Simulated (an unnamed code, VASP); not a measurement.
# Sb2Se3 in two plane-wave programs, part 2 of 2

Aim: how closely do two programs agree when they are given the same cell, functional and k mesh? The cell is taken from a series of runs on this material, whose earlier steps may have relaxed, scaled, displaced or heated it; both programs get it as it stands.

VASP 6.6.1 and the unnamed code.

So far. Step 4 (Differences): The largest component of a force difference here is 26 meV/Å. A gap on the mesh is an upper bound, since the band edges may lie between its points. Where the cell holds vacuum, a pressure given here is an average over it and none of the material.

### Step 6. The unnamed code: single point, r2SCAN

Level of this step: the unnamed code beside VASP: Kohn-Sham DFT, plane waves, r2SCAN (unnamed code).

The same cell, functional and mesh now go to the unnamed code, which takes its cutoff from its data sets.

The cell is taken from a series of runs on this material, whose earlier steps may have relaxed, scaled, displaced or heated it; both programs get it as it stands.

input.yaml reads:

```yaml
crystal:
  lattice:
    - [4.0634055082, 0.0, 0.0]
    - [-2.0317027541, 3.519012396, 0.0]
    - [0.0, 0.0, 37.0]
  atoms:
    - { symbol: Se, position: [0.0, 0.0, 0.5] }
    - { symbol: Sb, position: [0.3333333333, 0.6666666667, 0.5511895415] }
    - { symbol: Sb, position: [0.6666666667, 0.3333333333, 0.4488104585] }
    - { symbol: Se, position: [0.6666666667, 0.3333333333, 0.5932210228] }
    - { symbol: Se, position: [0.3333333333, 0.6666666667, 0.4067789772] }
  periodic: [true, true, false]
kpoints:
  mp_grid: { grid: [6, 6, 1] }
  band_path:
    path:
      - [0.0, 0.0, 0.0]
      - [0.5, 0.0, 0.0]
      - [0.3333333333, 0.3333333333, 0.0]
      - [0.25, 0.0, 0.0]
    npoints: 1
hamiltonian:
  xc: r2scan
  pseudopotentials: { kind: paw, paw: { folder: soft_1 } }
scf:
  occupations: { method: fixed }
  n_extra_bands: 5
output:
  eigenvalues: true
  forces: true
  stress: true
```

Run with:

```
$ dft run input.yaml --threads 4 --pin off --max-ram 17510MiB --backend cpu --events-out ev --progress --plain --runs-dir out
```

Some long numbers in the logs are rounded to 6 decimals here.

The log of the run:

```text
[...]
Crystal: 5 atoms, lattice volume = 529.069 Å³
Basis set: ecut = 500 eV, 13521 PW (Γ), exchange–correlation on 120×120×1080 points (64 copies of the dense FFT grid, shifted against one another)
Bands: 44, of which v1, the nominal top of the filled ones, is band 39 counted from 1 (38 counted from 0)
Symmetry: 12 space group operations
[...]
k-points: 7 of 36
[...]
k-point 0: bands = [... 35 lower, -6.9579, -6.9579, -6.7139, -5.9485, -4.9031, -4.0394, -4.0394, -3.0781, ... 1 higher]
  k-point 1: bands = [... 35 lower, -7.6107, -6.8693, -6.1902, -5.8226, -4.2372, -3.6628, -3.4952, -2.9932, ... 1 higher]
  k-point 2: bands = [... 35 lower, -7.6059, -7.3985, -7.0197, -5.8834, -4.2163, -3.3295, -2.9563, -2.3136, ... 1 higher]
  k-point 6: bands = [... 35 lower, -8.6182, -7.6818, -6.2731, -6.2731, -3.6353, -2.7906, -2.7906, -1.4836, ... 1 higher]
[key lines of the parts left out:]
SCF converged after 9 iterations
Free energy (F): -29434.046351 eV
Fermi energy:    -5.822632 eV
P = ½ c Tr σ = -1.1852 N/m
```

It took 9.4 s on 4 threads of Arm Neoverse V2, shared host; peak memory 1.9 GiB.

### Step 7. Side by side

What differs besides the data sets and the points named for the pairs above, as far as they apply: VASP keeps PBE cores, the unnamed code makes them for the functional; fixed occupations in the unnamed code, narrow Gaussian smearing in VASP; the data sets hold 78 valence electrons in the unnamed code (on its PAW soft_1 files) and 28 in VASP; the cutoff is 500 eV in the unnamed code and 440 eV in VASP. Total energies have different zeros and are not compared.

Compared:

| quantity | unnamed code | VASP | difference |
| --- | --- | --- | --- |
| gap on the k mesh (eV) | 0.920 | 0.907 | +0.013 |

Forces (eV/Å; atoms numbered as in POSCAR):

| atom | unnamed code x, y, z | VASP x, y, z |
| --- | --- | --- |
| Se1 | 0.000, 0.000, 0.000 | 0.000, 0.000, 0.000 |
| Se2 | 0.000, 0.000, -0.195 | 0.000, 0.000, -0.167 |
| Se3 | 0.000, 0.000, 0.195 | 0.000, 0.000, 0.167 |
| Sb4 | 0.000, 0.000, 0.106 | 0.000, 0.000, 0.075 |
| Sb5 | 0.000, 0.000, -0.106 | 0.000, 0.000, -0.075 |

The forces differ by 15 meV/Å r.m.s., which is 22.6 % of the r.m.s. force of 0.067 eV/Å (both taken over all components). A gap on the mesh is an upper bound, since the band edges may lie between its points. VASP's last cycles still show a density residual of 3e-03, so its state may not be settled. Where the cell holds vacuum, a pressure given here is an average over it and none of the material.

### Step 8. Other set-ups

Further runs change the set-up of one program: the unnamed code's method, potentials or start, or VASP's data sets, cutoff or form of LDA. The table gives the unnamed code less VASP for each quantity, since a change that brings one quantity closer may part another.

| run | r.m.s. force difference (meV/Å) | gap on the k mesh (eV) |
| --- | --- | --- |
| as above | 15 | 0.013 |
| VASP with the data sets Se_sv_GW and Sb and a cutoff of 620 eV | 7.9 | 0.0013 |

### Step 9. The unnamed code: single point, PBE, spin-orbit coupling

A single point takes one fixed geometry, so differences don't come from the geometry; what else differs is listed under the comparison.

The cell is taken from a series of runs on this material, whose earlier steps may have relaxed, scaled, displaced or heated it; both programs get it as it stands.

input.yaml, the sections that differ from step 6:

```yaml
kpoints:
  mp_grid: { grid: [6, 6, 1] }
  band_path:
    path:
      - [0, 0, 0]
      - [0.5, 0, 0]
      - [0.3333333333333, 0.3333333333333, 0]
      - [0, 0, 0]
    npoints: 10
hamiltonian:
  xc: pbe
  pseudopotentials: { kind: paw_fr, paw: { folder: soft_1 } }
scf:
  occupations: { method: fermi_dirac, width: 0.02 }
  n_extra_bands: 10
magnetization:
  noncollinear: true
  spin_orbit: true
# crystal, output: as in step 6
```

The log of the run:

```text
[...]
non-collinear run that drives no moment, with spin-orbit: no starting moment large enough to seed its density (crystal.atoms[].spin), no starting occupations that ask for one, no magnetisation constraint and no magnetic field, so the semilocal B_xc is pinned to zero
Crystal: 5 atoms, lattice volume = 529.069 Å³
[...]
k-point 1: bands = [... 74 lower, -5.9831, -5.9831, -5.6021, -5.6021, -4.3089, -4.3089, -3.5448, -3.5448, ... 6 higher]
  k-point 2: bands = [... 74 lower, -6.6429, -6.6429, -5.7060, -5.7060, -4.2543, -4.2543, -3.2487, -3.2487, ... 6 higher]
  k-point 6: bands = [... 74 lower, -6.0311, -6.0311, -6.0250, -6.0250, -3.6530, -3.6530, -2.9133, -2.9133, ... 6 higher]
[key lines of the parts left out:]
SCF converged after 9 iterations
Magnetization: |M| = 0.0000 μB,  M = (+0.0000, +0.0000, +0.0000) μB
Free energy (F): -29382.993174 eV
Fermi energy:    -5.295943 eV
P = ½ c Tr σ = 0.0304 N/m
```

Elapsed: 93 s, on 4 threads of Arm Neoverse V2, shared host; peak memory 3.1 GiB.

### Step 10. VASP: single point, PBE, spin-orbit coupling

The same cell, functional, mesh and smearing now go to VASP, with its own data sets.

INCAR reads:

```
SYSTEM = Sb2Se3
PREC = Accurate
ENCUT = 400
EDIFF = 1E-06
NELM = 200
ISMEAR = -1
SIGMA = 0.02
LREAL = .FALSE.
ALGO = Normal
GGA = PE
LNONCOLLINEAR = .TRUE.
MAGMOM = 0 0 0 0 0 0 0 0 0 0 0 0 0 0 0
NBANDS = 40
GGA_COMPAT = .FALSE.
LASPH = .TRUE.
LSORBIT = .TRUE.
LORBIT = 11
LWAVE = .FALSE.
LCHARG = .FALSE.
ISIF = 2
LDIPOL = .TRUE.
IDIPOL = 3
DIPOL = 0.5 0.5 0.5
LVHAR = .TRUE.
EFERMI = MIDGAP
NELMDL = -8
KPAR = 2
```

POSCAR reads:

```
Sb2Se3
1.0
    4.0634055082      0.0000000000      0.0000000000
   -2.0317027541      3.5190123960      0.0000000000
    0.0000000000      0.0000000000     37.0000000000
Se Sb
3 2
Direct
    1.0000000000      0.0000000000      0.5000000000
    0.6666666666      0.3333333334      0.5932210228
    0.3333333333      0.6666666667      0.4067789772
    0.3333333333      0.6666666667      0.5511895415
    0.6666666666      0.3333333334      0.4488104585
```

KPOINTS reads:

```
Automatic mesh
0
Gamma
6 6 1
0 0 0
```

Potentials, in the order of the species: Se and Sb (PBE family, release 64).

Run with:

```
$ mpirun -np 2 vasp_ncl
```

The log of the run:

```text
[... set-up lines as in an earlier step ...]
 entering main loop
       N       E                     dE             d eps       ncg     rms          rms(c)
DAV:   1     0.200369284088E+03    0.20037E+03   -0.71132E+03   576   0.783E+02
DAV:   2     0.135275309664E+02   -0.18684E+03   -0.18121E+03   864   0.166E+02
DAV:   3    -0.194079312087E+02   -0.32935E+02   -0.32498E+02   696   0.743E+01
DAV:   4    -0.207923097706E+02   -0.13844E+01   -0.13721E+01   720   0.189E+01
[...]
DAV:  22    -0.202665517385E+02   -0.41336E-05   -0.68914E-08   408   0.704E-04    0.427E-04
DAV:  23    -0.202665546777E+02   -0.29391E-05   -0.73794E-08   424   0.628E-04    0.189E-04
DAV:  24    -0.202665553217E+02   -0.64403E-06   -0.16463E-08   360   0.387E-04
   1 F= -.20266555E+02 E0= -.20266555E+02  d E =-.536711E-07  mag=    -0.0000    -0.0000    -0.0000
```

OUTCAR, selected parts (step 10):

```text
  Total       -0.0239440     -0.0239440      0.0142821      0.0000000      0.0000000      0.0000000
  in kB       -0.0725094     -0.0725094      0.0432504      0.0000000      0.0000000      0.0000000
  external PRESSURE =      -0.0339228 kB  Pullay stress =       0.0000000 kB

 POSITION                                       TOTAL-FORCE (eV/Angst)
 -----------------------------------------------------------------------------------
      0.00000      0.00000     18.50000         0.000000     -0.000000      0.000000
      2.03170      1.17300     21.94918        -0.000000      0.000000      0.022457
     -0.00000      2.34601     15.05082         0.000000     -0.000000     -0.022457
     -0.00000      2.34601     20.39401         0.000000      0.000000     -0.031050
      2.03170      1.17300     16.60599         0.000000     -0.000000      0.031050
 -----------------------------------------------------------------------------------
    total drift:                                0.000000     -0.000000     -0.000000

  FREE ENERGIE OF THE ION-ELECTRON SYSTEM (eV)
  ---------------------------------------------------
  free  energy   TOTEN  =       -20.2665553217 eV

  energy  without entropy=      -20.2665552680  energy(sigma->0) =      -20.26655529

 magnetization (x)
# of ion       s       p       d       tot
------------------------------------------
    1       -0.000   0.000   0.000  -0.000
    2        0.000  -0.000  -0.000  -0.000
    3        0.000  -0.000  -0.000  -0.000
    4        0.000   0.000   0.000   0.000
    5        0.000   0.000   0.000   0.000
--------------------------------------------------
tot         -0.000  -0.000   0.000  -0.000

 magnetization (y)
# of ion       s       p       d       tot
------------------------------------------
    1        0.000   0.000   0.000   0.000
    2        0.000  -0.000  -0.000  -0.000
    3        0.000   0.000  -0.000  -0.000
    4        0.000   0.000   0.000   0.000
    5        0.000   0.000  -0.000   0.000
--------------------------------------------------
tot          0.000  -0.000  -0.000  -0.000

 magnetization (z)
# of ion       s       p       d       tot
------------------------------------------
    1        0.000   0.000  -0.000  -0.000
    2        0.000   0.000   0.000   0.000
    3        0.000   0.000   0.000   0.000
    4        0.000   0.000   0.000   0.000
    5        0.000   0.000   0.000   0.000
--------------------------------------------------
tot          0.000   0.000  -0.000  -0.000

[... 1 part as in an earlier step ...]

[... 2 further parts left out ...]
[key lines of the parts left out:]
E-fermi :  -2.6937
```

### Step 11. Comparison

What differs besides the data sets and the points named for the pairs above, as far as they apply: spin-orbit coupling enters by fully relativistic files in the unnamed code and inside the spheres in VASP; the data sets hold 78 valence electrons in the unnamed code (on its PAW fully relativistic soft_1 files) and 28 in VASP. Total energies have different zeros and are not compared.

Compared:

| quantity | unnamed code | VASP | difference |
| --- | --- | --- | --- |
| gap on the k mesh (eV) | 0.576 | 0.570 | +0.006 |

The largest component of a force difference here is 25 meV/Å. A gap on the mesh is an upper bound, since the band edges may lie between its points. Where the cell holds vacuum, a pressure given here is an average over it and none of the material.

### Step 12. What came out

```json
{
 "difference in gap on the k mesh (single point, PBE)": "0.015 eV",
 "r.m.s. force difference (single point, PBE)": "10 meV/Å",
 "r.m.s. force difference (single point, r2SCAN)": "15 meV/Å",
 "difference in gap on the k mesh (single point, PBE, spin-orbit coupling)": "0.0060 eV",
 "r.m.s. force difference (single point, PBE, spin-orbit coupling)": "10 meV/Å"
}
```

What this shows: The r.m.s. force difference is 15 meV/Å (single point, r2SCAN), beyond the 12 meV/Å picked in this series as the mark of a large difference. The data sets hold unlike numbers of valence electrons (78 in the unnamed code and 28 in VASP), so part of the differences may come from the potentials. Single point, r2SCAN, VASP with the data sets Se_sv_GW and Sb and a cutoff of 620 eV: r.m.s. force difference goes from 15 to 7.9 meV/Å; the difference in gap on the k mesh goes from 0.013 to 0.0013 eV. VASP runs on this material, other cells and data sets included, that failed, at least at their first try: single point, r2SCAN (not converged). How closely two codes agree says nothing of how well the functional describes the real material.

[Lines on the potential files, build, host, timing and source positions are cut from VASP's logs without a mark.]

[Logs are printed without paths, hosts, clocks, repeated set-up lines and the standing remarks that a program may print on its own settings, such as how far it seeks lower states.]

[Hosts, paths, dates, database ids (printed as entryN), source tags and the programs' standing remarks are cut or masked in the printed files.]

[VASP runs that did not converge can be left out without a line of their own.]
